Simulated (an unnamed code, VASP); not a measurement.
## CuF2: VASP beside the unnamed code

Wanted: the spread between two codes on one cell, functional and k mesh. The cell is taken from a series of VASP runs on this material, whose earlier steps may have relaxed, scaled or displaced it; both programs get it as it stands. Other levels of theory on this material are compared in a session of their own.

Main program and level: unnamed code; plane waves, with VASP 6.6.1 beside it; single point at PBEsol, DFT+U.

## (1) The structure

It takes space group P2_1/c (No. 14, monoclinic). Conventional cell: a = 3.320 Å, b = 4.540 Å, c = 5.343 Å, α = 90.00°, β = 121.44°, γ = 90.00°. Nearest to Cu lie 6 F at 1.91 to 2.31 Å. Nearest to F lie 3 Cu at 1.91 to 2.31 Å. Farther neighbours and most contacts between anions are not listed.

Structure file:

```cif
data_structure
_symmetry_space_group_name_H-M 'P2_1/c'
_symmetry_Int_Tables_number 14
_cell_length_a 3.3200
_cell_length_b 4.5400
_cell_length_c 5.3433
_cell_angle_alpha 90.000
_cell_angle_beta 121.437
_cell_angle_gamma 90.000
_cell_volume 68.72
loop_
_atom_site_label
_atom_site_type_symbol
_atom_site_symmetry_multiplicity
_atom_site_Wyckoff_symbol
_atom_site_fract_x
_atom_site_fract_y
_atom_site_fract_z
_atom_site_occupancy
Cu1 Cu 2 a 0.00000 0.50000 0.50000 1
F1 F 4 e 0.25600 0.20000 0.80000 1
```

## (2) VASP: single point, PBEsol, DFT+U

With cell and atoms fixed, the geometry can't cause a difference; cores, projectors, grids and the points listed under the comparison can.

Lines of VASP's logs that name or quote its potential files are left out.

Contents of INCAR:

```
SYSTEM = CuF2
PREC = Accurate
ENCUT = 480
EDIFF = 1E-06
NELM = 150
ISMEAR = 1
SIGMA = 0.15
LREAL = .FALSE.
ALGO = Normal
GGA = PS
NBANDS = 34
ISPIN = 2
MAGMOM = 0.6 -0.6 0 0 0 0
LDAU = .TRUE.
LDAUTYPE = 2
LDAUL = 2 -1
LDAUU = 6 0
LDAUJ = 0 0
LDAUPRINT = 1
LASPH = .TRUE.
LMAXMIX = 4
LORBIT = 11
LWAVE = .FALSE.
LCHARG = .FALSE.
KPAR = 4
```

Contents of POSCAR:

```
CuF2
1.0
    3.3200000000      0.0000000000      0.0000000000
    0.0000000000      4.5400000000      0.0000000000
   -2.7868682953      0.0000000000      4.5589330534
Cu F
2 4
Direct
    0.0000000000      0.5000000000      0.5000000000
    0.0000000000      0.0000000000      0.0000000000
    0.2560000000      0.2000000000      0.8000000000
    0.7440000000      0.7000000000      0.7000000000
    0.7440000000      0.8000000000      0.2000000000
    0.2560000000      0.3000000000      0.3000000000
```

Contents of KPOINTS:

```
Automatic mesh
0
Gamma
10 8 6
0 0 0
```

The projector-augmented-wave data sets are Cu and F (PBE family, release 64).

On the command line:

```console
mpirun -np 4 vasp_std
```

Numbers of over 12 decimals in the logs are rounded to 6 here.

Log:

```text
[banner, memory and clock lines left out]
running    4 mpi-ranks, on    1 nodes
 distrk:  each k-point on    1 cores,    4 groups
 distr:  one band on    1 cores,    1 groups

 POSCAR found type information on POSCAR CuF
 POSCAR found :  2 types and       6 ions
|                                                                             |
|               ----> ADVICE to this user running VASP <----                  |
|                                                                             |
|     You enforced a specific xc type in the INCAR file but a different       |
|     [... a line on the potential file left out ...]
|     I HOPE YOU KNOW WHAT YOU ARE DOING!                                     |
|                                                                             |

 LDA part: xc-table for (Slater+PW92), standard interpolation
 POSCAR, INCAR and KPOINTS ok, starting setup
 FFT: planning ... GRIDC
 FFT: planning ... GRID_SOFT
 FFT: planning ... GRID
 WAVECAR not read
 entering main loop
       N       E                     dE             d eps       ncg     rms          rms(c)
DAV:   1     0.600909474471E+03    0.60091E+03   -0.23886E+04 22542   0.201E+03
DAV:   2     0.609419473456E+02   -0.53997E+03   -0.49663E+03 23266   0.480E+02
DAV:   3    -0.211913426441E+02   -0.82133E+02   -0.78959E+02 23168   0.204E+02
DAV:   4    -0.245749485334E+02   -0.33836E+01   -0.33563E+01 29426   0.450E+01
DAV:   5    -0.246361134819E+02   -0.61165E-01   -0.61089E-01 25908   0.584E+00    0.136E+01
DAV:   6    -0.223687506993E+02    0.22674E+01   -0.21605E+01 31932   0.109E+02    0.456E+00
DAV:   7    -0.229602324239E+02   -0.59148E+00   -0.36751E+00 33298   0.317E+01    0.339E+00
DAV:   8    -0.230331332200E+02   -0.72901E-01   -0.67474E-01 31678   0.290E+01    0.243E+00
DAV:   9    -0.230572343872E+02   -0.24101E-01   -0.15697E-01 34222   0.203E+01    0.978E-01
DAV:  10    -0.230556611860E+02    0.15732E-02   -0.72936E-02 34782   0.765E+00    0.260E-01
DAV:  11    -0.230570667039E+02   -0.14055E-02   -0.18599E-02 28446   0.118E+00    0.104E-01
DAV:  12    -0.230574035424E+02   -0.33684E-03   -0.44165E-04 34318   0.871E-01    0.771E-02
DAV:  13    -0.230574927657E+02   -0.89223E-04   -0.20468E-04 32100   0.295E-01    0.317E-02
DAV:  14    -0.230575070126E+02   -0.14247E-04   -0.68519E-05 35620   0.216E-01    0.119E-02
DAV:  15    -0.230575225258E+02   -0.15513E-04   -0.14058E-05 33782   0.111E-01    0.106E-02
DAV:  16    -0.230575279533E+02   -0.54274E-05   -0.86069E-06 34324   0.861E-02    0.663E-03
DAV:  17    -0.230575322793E+02   -0.43260E-05   -0.30596E-06 13960   0.667E-02    0.431E-03
DAV:  18    -0.230575349259E+02   -0.26466E-05   -0.62528E-06 27414   0.852E-02    0.270E-03
DAV:  19    -0.230575358267E+02   -0.90075E-06   -0.26169E-06 21378   0.190E-02
   1 F= -.23057536E+02 E0= -.23058891E+02  d E =0.406531E-02  mag=    -0.0000
```

OUTCAR, selected parts (step 2):

```text
ion  position               nearest neighbor table
   1  0.000  0.500  0.500-   4 1.91   6 1.91   5 1.93   3 1.93   4 2.31   6 2.31
   2  0.000  0.000  0.000-   3 1.91   5 1.91   4 1.93   6 1.93   5 2.31   3 2.31
   3  0.256  0.200  0.800-   2 1.91   1 1.93   2 2.31
   4  0.744  0.700  0.700-   1 1.91   2 1.93   1 2.31
   5  0.744  0.800  0.200-   2 1.91   1 1.93   2 2.31
   6  0.256  0.300  0.300-   1 1.91   2 1.93   1 2.31

  LATTYP: Found a simple monoclinic cell.
 ALAT       =     3.3200000000
 B/A-ratio  =     1.3674698795
 C/A-ratio  =     1.3825301205
 COS(beta)  =    -0.1161506982

 Subroutine GETGRP returns: Found  4 space group operations
 (whereof  2 operations were pure point group operations)

The static configuration has the point symmetry S_2 .
 The point group associated with its full space group is C_2h.

 Found    160 irreducible k-points:

   k-points           NKPTS =    160   k-points in BZ     NKDIM =    160   number of bands    NBANDS=     34

   dimension x,y,z NGX =    24 NGY =   32 NGZ =   40
   dimension x,y,z NGXF=    48 NGYF=   64 NGZF=   80

   ENCUT  =  480.0 eV  35.28 Ry    5.94 a.u.   5.93  8.11  9.55*2*pi/ulx,y,z

   NELECT =      50.0000    total number of electrons

 k-points in reciprocal lattice and weights: Automatic mesh
   0.00000000  0.00000000  0.00000000       0.002
   0.10000000  0.00000000  0.00000000       0.004
   0.20000000  0.00000000  0.00000000       0.004
   0.30000000  0.00000000  0.00000000       0.004
   0.40000000  0.00000000  0.00000000       0.004
   0.50000000  0.00000000  0.00000000       0.002
   0.00000000  0.12500000  0.00000000       0.004
   0.10000000  0.12500000  0.00000000       0.008
   0.20000000  0.12500000  0.00000000       0.008
[...]
o =  0.9920  v =  0.0000  0.0000  0.0000  0.0000  0.0000  0.5570  0.3177  0.2354 -0.6150 -0.3940      0.0000  0.0000  0.0000  0.0000  0.0000  0.0000  0.0000  0.0000  0.0000  0.0000
  o =  1.0279  v =  0.0000  0.0000  0.0000  0.0000  0.0000 -0.3863  0.7289  0.2216  0.3549 -0.3799      0.0000  0.0000  0.0000  0.0000  0.0000  0.0000  0.0000  0.0000  0.0000  0.0000

 average (electrostatic) potential at core
       1 -69.1344       2 -69.1344       3 -77.1554       4 -77.1554       5 -77.1554
       6 -77.1554

 E-fermi :  -0.1168

 spin component 1
 k-point     1 :       0.0000    0.0000    0.0000
  band No.  band energies     occupation
    ...
     21      -1.2931      1.00000
     22      -1.2670      1.00000
     23      -0.8401      1.00000
     24      -0.4619      1.00269
     25      -0.2089      0.92623
     26       3.3794      0.00000
     27       4.7018      0.00000
     28      10.1399      0.00000
     29      10.2662      0.00000
     30      10.9995      0.00000
    ...

 k-point     2 :       0.1000    0.0000    0.0000
  band No.  band energies     occupation
    ...
     21      -1.3312      1.00000
     22      -1.2081      1.00000
     23      -0.8771      1.00000
     24      -0.5968      1.00003
     25      -0.3334      1.03006
     26       3.3782      0.00000
     27       5.0658      0.00000
     28      10.3066      0.00000
     29      10.4093      0.00000
     30      11.2378      0.00000
    ...

 k-point     3 :       0.2000    0.0000    0.0000
  band No.  band energies     occupation
    ...
     21      -1.3967      1.00000
     22      -1.1180      1.00000
     23      -0.9716      1.00000
     24      -0.8531      1.00000
     25      -0.6268      1.00001
     26       3.3782      0.00000
     27       6.0084      0.00000
     28      10.4008      0.00000
     29      11.0603      0.00000
     30      11.7986      0.00000
    ...

 k-point     4 :       0.3000    0.0000    0.0000
  band No.  band energies     occupation
    ...
     21      -1.3898      1.00000
     22      -1.3270      1.00000
     23      -0.9898      1.00000
     24      -0.9361      1.00000
     25      -0.6282      1.00001
     26       3.3882      0.00000
     27       7.2545      0.00000
     28      10.5019      0.00000
     29      11.5475      0.00000
     30      12.0844      0.00000
    ...

 k-point     5 :       0.4000    0.0000    0.0000
  band No.  band energies     occupation
    ...
     21      -1.4291      1.00000
     22      -1.3814      1.00000
     23      -1.2041      1.00000
     24      -0.9554      1.00000
     25      -0.3191      1.03347
     26       3.4053      0.00000
     27       8.5735      0.00000
     28      10.6188      0.00000
     29      11.1411      0.00000
     30      11.5544      0.00000
    ...

 k-point     6 :       0.5000    0.0000    0.0000
  band No.  band energies     occupation
    ...
     21      -1.5571      1.00000
     22      -1.4283      1.00000
     23      -1.2185      1.00000
     24      -0.9519      1.00000
     25      -0.1932      0.87507
     26       3.4142      0.00000
     27       9.4951      0.00000
     28      10.4496      0.00000
     29      10.7487      0.00000
     30      11.1762      0.00000
    ...

  Total       -1.7246494     -1.5365426     -1.6094060      0.0000000      0.0000000      0.0576595
  in kB      -40.2118679    -35.8259767    -37.5248560      0.0000000      0.0000000      1.3443866
  external PRESSURE =     -37.8542336 kB  Pullay stress =       0.0000000 kB

  energy-cutoff  :      480.00
  volume of cell :       68.72
      direct lattice vectors                 reciprocal lattice vectors
     3.320000000  0.000000000  0.000000000     0.301204819  0.000000000  0.184126012
     0.000000000  4.540000000  0.000000000     0.000000000  0.220264317  0.000000000
    -2.786868295  0.000000000  4.558933053     0.000000000  0.000000000  0.219349569

 POSITION                                       TOTAL-FORCE (eV/Angst)
 -----------------------------------------------------------------------------------
     -1.39343      2.27000      2.27947         0.000000      0.000000     -0.000000
      0.00000      0.00000      0.00000        -0.000000      0.000000     -0.000000
     -1.37957      0.90800      3.64715         0.035551      0.121996     -0.125967
      0.51927      3.17800      3.19125        -0.035551      0.121996      0.125967
      1.91271      3.63200      0.91179        -0.035551     -0.121996      0.125967
      0.01386      1.36200      1.36768         0.035551     -0.121996     -0.125967
 -----------------------------------------------------------------------------------
    total drift:                                0.000000      0.000000     -0.000000

  FREE ENERGIE OF THE ION-ELECTRON SYSTEM (eV)
  ---------------------------------------------------
  free  energy   TOTEN  =       -23.0575358267 eV

  energy  without entropy=      -23.0616011333  energy(sigma->0) =      -23.05889093

 total charge
# of ion       s       p       d       tot
------------------------------------------
    1        0.299   0.340   9.086   9.725
    2        0.299   0.340   9.086   9.725
    3        1.737   4.350   0.000   6.087
    4        1.737   4.350   0.000   6.087
    5        1.737   4.350   0.000   6.087
    6        1.737   4.350   0.000   6.087
--------------------------------------------------
tot          7.547  18.081  18.173  43.801

 magnetization (x)
# of ion       s       p       d       tot
------------------------------------------
    1       -0.002  -0.002   0.818   0.815
    2        0.002   0.002  -0.818  -0.815
    3        0.000   0.000   0.000   0.001
    4       -0.000  -0.000   0.000  -0.001
    5        0.000   0.000   0.000   0.001
    6       -0.000  -0.000   0.000  -0.001
--------------------------------------------------
tot          0.000   0.000   0.000   0.000

[... 1 further part left out ...]
```

The run ends at a pressure of -3.79 GPa, with forces up to 0.18 eV/Å.

## Correction: a metal's smearing on a cell with a gap

The input of VASP's single point in step 2 has Methfessel-Paxton smearing (ISMEAR = 1) with a width of 0.15 eV, which is meant for metals. Its occupations overshoot, going below zero and above one, so in a cell with a gap it can move charge between the band edges and put the Fermi level inside a band. That happened here, so the run was taken for a metal, although its levels hold a gap.

The rerun has a narrow Gaussian smearing. Changes to INCAR:

```diff
-ISMEAR = 1
+ISMEAR = 0
-SIGMA = 0.15
+SIGMA = 0.01
```

Started by `mpirun -np 4 vasp_std`, it ends with:

```text
DAV:  17    -0.230586984307E+02   -0.44703E-05   -0.39869E-06 14398   0.725E-02    0.420E-03
DAV:  18    -0.230587010230E+02   -0.25923E-05   -0.73111E-06 27952   0.844E-02    0.278E-03
DAV:  19    -0.230587018826E+02   -0.85966E-06   -0.26499E-06 21604   0.190E-02
   1 F= -.23058702E+02 E0= -.23058702E+02  d E =-.155113E-36  mag=     0.0000
```

The runs side by side:

| run | ISMEAR | SIGMA (eV) | energy (eV) | gap (eV) | pressure (GPa) | largest force (eV/Å) |
| --- | --- | --- | --- | --- | --- | --- |
| first run | 1 | 0.15 | -23.0589 | 0.000 | -3.79 | 0.179 |
| test | 0 | 0.02 | -23.0587 | 3.066 | -3.77 | 0.179 |
| rerun | 0 | 0.01 | -23.0587 | 3.066 | -3.77 | 0.179 |

The last step of the series changes these results by at most 0.0001 eV, 0.01 GPa and 0.001 eV/Å, which is about how well the rerun is converged in this setting. The first run was on 4 MPI ranks of Intel Xeon Platinum 8488C (Sapphire Rapids), shared host. The new runs used another build of VASP 6.6.1, on 4 MPI ranks of AMD EPYC (Zen 4) in a virtual machine, shared host.

So the cell isn't a metal: with the narrow smearing the Fermi level lies in a gap of 3.066 eV. These values supersede the first ones. Other numbers and conclusions above still rest on the first settings, and may be off too.

(Part 1 of 2 ends here.)

[Lines on the potential files, build, host, timing and source positions are cut from VASP's logs without a mark.]

[Logs are printed without paths, hosts, clocks, repeated set-up lines and the standing remarks that a program may print on its own settings, such as how far it seeks lower states.]

[Hosts, paths, dates, database ids (printed as entryN), source tags and the programs' standing remarks are cut or masked in the printed files.]
